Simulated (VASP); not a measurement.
# LuP (R3m) in VASP: G0W0 quasiparticle levels with PBE

Aim: the G0W0 quasiparticle levels of LuP with PBE.

All numbers are computed with VASP 6.6.1; they aren't measurements. Logs are shortened: lines on timing, memory, paths and dates and some standing lists are left out, and cuts for length are marked.

### Step 1. The cell of the first run

Symmetry: R3m, No. 160, trigonal system. Conventional cell: a = 4.513 Å, b = 4.513 Å, c = 10.080 Å, α = 90.00°, β = 90.00°, γ = 120.00°. Lu (site symmetry 3m) has 4 P at 2.65 to 2.70 Å within 3.5 Å. Within 3.5 Å of P (site symmetry 3m) lie 4 Lu at 2.65 to 2.70 Å.

### Step 2. G0W0 quasiparticle levels, PBE

Input file POSCAR:

```
LuP
1.0
   -0.1876884303      3.0038097049      3.0038097049
    3.0038097049     -0.1876884303      3.0038097049
    3.0038097049      3.0038097049     -0.1876884303
Lu P
1 1
Direct
   -0.0066247927     -0.0066247927     -0.0066247927
    0.2566247927      0.2566247927      0.2566247927
```

Input file INCAR.step1:

```
PREC = Accurate
ENCUT = 500
EDIFF = 1E-8
ISMEAR = 0
SIGMA = 0.01
LREAL = False
LASPH = True
NELM = 100
ALGO = Normal
LWAVE = True
LCHARG = False
GGA = PE
```

Input file INCAR.step2:

```
PREC = Accurate
ENCUT = 500
EDIFF = 1E-8
ISMEAR = 0
SIGMA = 0.01
LREAL = False
LASPH = True
NELM = 1
ALGO = Exact
LWAVE = True
LCHARG = False
GGA = PE
NBANDS = 262
LOPTICS = True
ISTART = 1
```

Input file INCAR.step3:

```
PREC = Accurate
ENCUT = 500
EDIFF = 1E-8
ISMEAR = 0
SIGMA = 0.01
LREAL = False
LASPH = True
ALGO = EVGW0
LWAVE = False
LCHARG = False
GGA = PE
NELMGW = 1
NBANDS = 262
ENCUTGW = 150.0
NOMEGA = 48
PRECFOCK = Fast
ISTART = 1
NBANDSGW = 23
```

Input file KPOINTS:

```
regular mesh
0
Gamma
  4 4 4
```

Potentials or basis: VASP PAW PBE potentials, release 64 (Lu, P_GW).

Started as:

```bash
cat potpaw_PBE.64/Lu/POTCAR potpaw_PBE.64/P_GW/POTCAR > POTCAR
cp INCAR.step1 INCAR
mpirun -np 1 vasp_std > vasp.out
cp INCAR.step2 INCAR
mpirun -np 1 vasp_std > vasp.out
cp INCAR.step3 INCAR
mpirun -np 1 vasp_std > vasp.out
```

OUTCAR:

```text
PREC = Accurate
   ENCUT = 500
   EDIFF = 1E-8
   ISMEAR = 0
   LREAL = False
   LASPH = True
   GGA = PE
   NELMGW = 1
   ENCUTGW = 150.0
   PRECFOCK = Fast
   ISTART = 1

 ion  position               nearest neighbor table
   1  0.993  0.993  0.993-   2 2.65   2 2.70   2 2.70   2 2.70
   2  0.257  0.257  0.257-   1 2.65   1 2.70   1 2.70   1 2.70

  LATTYP: Found a trigonal (rhomboedric) cell.
 ALAT       =     4.2521726721
 COS(alpha) =     0.4366641294

  Lattice vectors:

 A1 = (  -0.1876884303,   3.0038097049,   3.0038097049)
 A2 = (   3.0038097049,  -0.1876884303,   3.0038097049)
 A3 = (   3.0038097049,   3.0038097049,  -0.1876884303)

Analysis of symmetry for initial positions (statically):
=====================================================================
 Subroutine PRICEL returns:
 Original cell was already a primitive cell.

 Routine SETGRP: Setting up the symmetry group for a
 trigonal (rhombohedral) supercell.

 Subroutine GETGRP returns: Found  6 space group operations
 (whereof  6 operations were pure point group operations)
 out of a pool of 12 trial point group operations.

The static configuration has the point symmetry C_3v.

Analysis of symmetry for dynamics (positions and initial velocities):
=====================================================================
 Subroutine PRICEL returns:
 Original cell was already a primitive cell.

 Routine SETGRP: Setting up the symmetry group for a
 trigonal (rhombohedral) supercell.

 Subroutine GETGRP returns: Found  6 space group operations
 (whereof  6 operations were pure point group operations)
 out of a pool of 12 trial point group operations.

The dynamic configuration has the point symmetry C_3v.

 Subroutine INISYM returns: Found  6 space group operations
 (whereof  6 operations are pure point group operations),
 and found     1 'primitive' translations

----------------------------------------------------------------------------------------

                                     Primitive cell

  volume of cell :      59.2798

  direct lattice vectors                    reciprocal lattice vectors
    -0.187688430  3.003809705  3.003809705    -0.151613867  0.161718605  0.161718605
     3.003809705 -0.187688430  3.003809705     0.161718605 -0.151613867  0.161718605
     3.003809705  3.003809705 -0.187688430     0.161718605  0.161718605 -0.151613867

  length of vectors
     4.252172672  4.252172672  4.252172672     0.274394933  0.274394933  0.274394933
[... 41 lines left out ...]
  0.250000  0.250000 -0.000000      6.000000
  0.500000  0.250000  0.000000     12.000000
 -0.250000  0.250000  0.000000      6.000000
  0.500000  0.500000 -0.000000      3.000000
  0.250000  0.250000  0.250000      2.000000
  0.500000  0.250000  0.250000      6.000000
 -0.250000  0.250000  0.250000      6.000000
  0.500000  0.500000  0.250000      6.000000
 -0.250000  0.500000  0.250000      6.000000
  0.500000  0.500000  0.500000      1.000000
   k-points           NKPTS =     13   k-points in BZ     NKDIM =     64   number of bands    NBANDS=    262
   number of dos      NEDOS =    301   number of ions     NIONS =      2
   total plane-waves  NPLWV =  32768
   dimension x,y,z NGX =    32 NGY =   32 NGZ =   32
   dimension x,y,z NGXF=    64 NGYF=   64 NGZF=   64
   ions per type =               1   1
   NGX,Y,Z   is equivalent  to a cutoff of  12.51, 12.51, 12.51 a.u.
   NGXF,Y,Z  is equivalent  to a cutoff of  25.02, 25.02, 25.02 a.u.
 SYSTEM =  unknown system
   PREC   = accura    normal or accurate (medium, high low for compatibility)
   ISTART =      1    job   : 0-new  1-cont  2-samecut
   ICHARG =      0    charge: 1-file 2-atom 10-const
   ISPIN  =      1    spin polarized calculation?
   LNONCOLLINEAR =      F non collinear calculations
   LSORBIT =      F    spin-orbit coupling
   LASPH  =      T    aspherical Exc in radial PAW
   ENCUT  =  500.0 eV  36.75 Ry    6.06 a.u.   7.75  7.75  7.75*2*pi/ulx,y,z
   NELM   =     60;   NELMIN=  2; NELMDL=  0     # of ELM steps
   EDIFF  = 0.1E-07   stopping-criterion for ELM
   LREAL  =      F    real-space projection
   EDIFFG = 0.1E-06   stopping-criterion for IOM
   NSW    =      0    number of steps for IOM
   IBRION =     -1    ionic relax: 0-MD 1-quasi-New 2-CG
   NFREE  =      0    steps in history (QN), initial steepest desc. (CG)
   ISIF   =      0    stress and relaxation
   ISYM   =      3    0-nonsym 1-usesym 2-fastsym
   POTIM  = 0.5000    time-step for ionic-motion
   TEBEG  =    0.0;   TEEND  =   0.0 temperature during run
   PSTRESS=    0.0 pullay stress
   NELECT =      30.0000    total number of electrons
   NUPDOWN=      -1.0000    fix difference up-down
   EMIN   =  10.00;   EMAX   =-10.00  energy-range for DOS
   EFERMI =   0.00;   METHOD = LEGACY
   ISMEAR =     0;   SIGMA  =   0.01  broadening in eV -4-tet -1-fermi 0-gaus
   EFERMI_NEDOS =   21; number of points for ismear=-14 and -15
   IALGO  =     38    algorithm
   IMIX   =      4    mixing-type and parameters
     AMIX     =   0.40;   BMIX     =  1.00
     AMIX_MAG =   1.60;   BMIX_MAG =  1.00
  volume/ion in A,a.u.               =      29.64       200.02
  Fermi-wavevector in a.u.,A,eV,Ry     =   1.304607  2.465349 23.157094  1.701998
  Thomas-Fermi vector in A             =   2.435531
   LORBIT       =      0    0 simple, 1 ext, 2 COOP (PROOUT), +10 PAW based schemes
   GGA     = PE    functional components
   LHFCALC =     T    Hartree Fock is set to
   PRECFOCK=fast      Normal, Fast or Accurate (Low or Medium for compatibility)
   ENCUT4O =  -1.0   cutoff for four orbital integrals eV
   NKREDX  =     1    reduce k-point grid by
   NKREDY  =     1    reduce k-point grid by
   NKREDZ  =     1    reduce k-point grid by
   AEXX    =    1.0000 exact exchange contribution
   HFSCREEN=    0.0000 screening length (either q_TF or 0.3 A-1)
   HFSCREENC=   0.0000 screening length for correlation (either q_TF or 0.3 A-1)
   ENCUTFOCK=  -1.0 apply spherical cutoff to Coloumb kernel
   IVDW    =     0    specifies the selected vdW correction
   LEPSILON=     F    determine dielectric tensor
   LRPA    =     F    only Hartree local field effects (RPA)
   LRPAFORCE           =     F    calculate RPA forces
   ENCUTGW             = 150.0    cutoff for response function in eV
   ENCUTGWSOFT         = 120.0    soft cutoff for Coulomb kernel in GW response function in eV
   ENCUTLF             =  -1.0    cutoff for local field effects
   NELMGW              =     1    number of iterations in solving QP/BSE equation
   NELMHF              =     1    number of iterations in the inner HF iteration
   NKREDLFX            =     1    NKREDLFY  =   1   NKREDLFZ  =   1
 non-spin polarized calculation
 Gauss-broadening in eV      SIGMA  =   0.01
  energy-cutoff  :      500.00
  volume of cell :       59.28
 maximum number of plane-waves:      1518
  NGX = 18; NGY = 18; NGZ = 18
   NGX = 15   NGY = 15   NGZ = 15
 maximum number of plane-waves:       264
 NGX is ok and might be reduce to    18

 QP shifts <psi_nk| G(iteration)W_0 |psi_nk>: iteration 1
 for sc-GW calculations column KS-energies equals QP-energies in previous step
 and V_xc(KS)=  KS-energies - (<T + V_ion + V_H > + <T+V_H+V_ion>^1  + <V_x>^1)

 k-point   1 :       0.0000    0.0000    0.0000
  band No.  KS-energies  QP-energies   sigma(KS)   V_xc(KS)     V^pw_x(r,r')   Z            occupation Imag(sigma)

      1     -54.3438     -54.6670     -23.1142     -22.5656     -36.2224       0.5889       2.0000       2.8735
      2     -25.0036     -26.5764     -22.8329     -20.5460     -28.5913       0.6878       2.0000       0.7640
      3     -24.9948     -26.5728     -22.8248     -20.5325     -28.5806       0.6883       2.0000       0.7649
      4     -24.9948     -26.5728     -22.8248     -20.5325     -28.5806       0.6883       2.0000       0.7649
      5      -8.0517      -8.9910     -12.8565     -11.5195     -18.1980       0.7026       2.0000       1.5534
      6      -3.0417      -4.9258     -29.1692     -26.2041     -40.8612       0.6354       2.0000       0.7686
[... 339 lines left out ...]
     22      11.4563      12.2704     -10.7413     -11.7943      -5.6022       0.7730       0.0000      -0.8613
     23      11.6254      12.6060     -11.4838     -12.7543      -6.1869       0.7718       0.0000      -0.9107
```

OUTCAR.step2:

```text
PREC = Accurate
   ENCUT = 500
   EDIFF = 1E-8
   ISMEAR = 0
   LREAL = False
[... 932 lines left out ...]
     0.00000     8.18268     8.18268     8.18268     0.15650     0.15650     0.15650
     2.40334    11.79887    11.79887    11.79887     0.22938     0.22938     0.22938
     4.80667     1.46908     1.46908     1.46908    -1.33640    -1.33640    -1.33640
     7.21001    -0.79900    -0.79900    -0.79900     0.11700     0.11700     0.11700
     9.61334    -0.53203    -0.53203    -0.53203     0.03951     0.03951     0.03951
    12.01668    -0.74287    -0.74287    -0.74287    -0.01409    -0.01409    -0.01409
[... 92 lines left out ...]
   235.52685     0.99212     0.99212     0.99212    -0.00000    -0.00000    -0.00000
   237.93019     0.99229     0.99229     0.99229    -0.00000    -0.00000    -0.00000
```

Run time: 42 min. Hardware: 1 thread of Intel Xeon 8259CL, shared host; peak memory 0.83 GiB.

What came out:

- Quasiparticle gap: 2.59 eV
- Least direct quasiparticle gap: 2.59 eV
- Band gap of the starting levels on the mesh: 1.59 eV
- Least direct gap of the starting levels on the mesh: 1.59 eV

Caveat: the k points lie up to 0.43 Å⁻¹ apart; screening cutoff and mesh are small and nothing is extrapolated, so the quasiparticle values aren't converged; spin-orbit coupling is left out, which moves the levels of the heavy elements.

Refining the calculation:

The output of the VASP run above holds a warning:

```
Automatic setting of frequency mesh for GW failed. Frequency mesh
properly not suitable for determining QP energies. Consider
increasing number of kpoints.
```

The frequency grid, with NOMEGA = 48 and OMEGAMAX left to VASP, is too coarse for a Kohn–Sham gap of 1.59 eV. The warning speaks of k-points, but it appears when OMEGAMAX/NOMEGA is more than about half the Kohn–Sham gap, and a denser frequency grid ends it on the same k mesh.

The run was repeated with these lines in the INCAR, all else as before:

```
NOMEGA = 96
OMEGAMAX = 30
```

The warning no longer appears. A third run, with NOMEGA = 192, tests whether that is enough.

|  | first run | second run | third run |
| --- | --- | --- | --- |
| quasiparticle gap (eV) | 2.59 | 2.43 | 2.41 |

The coarse grid made the gap 0.16 eV wider than the second run's. Refining further moves it by only 0.02 eV, so about 2.41 eV is the value to keep from these settings. The k mesh, the bands and the response cutoff are unchanged, so this says nothing about their convergence.

All runs used VASP 6.6.1, the later ones in a build with local bug fixes that don't change this comparison. The second took 23 min on one core of an Intel Xeon Platinum 8375C, on a shared host.
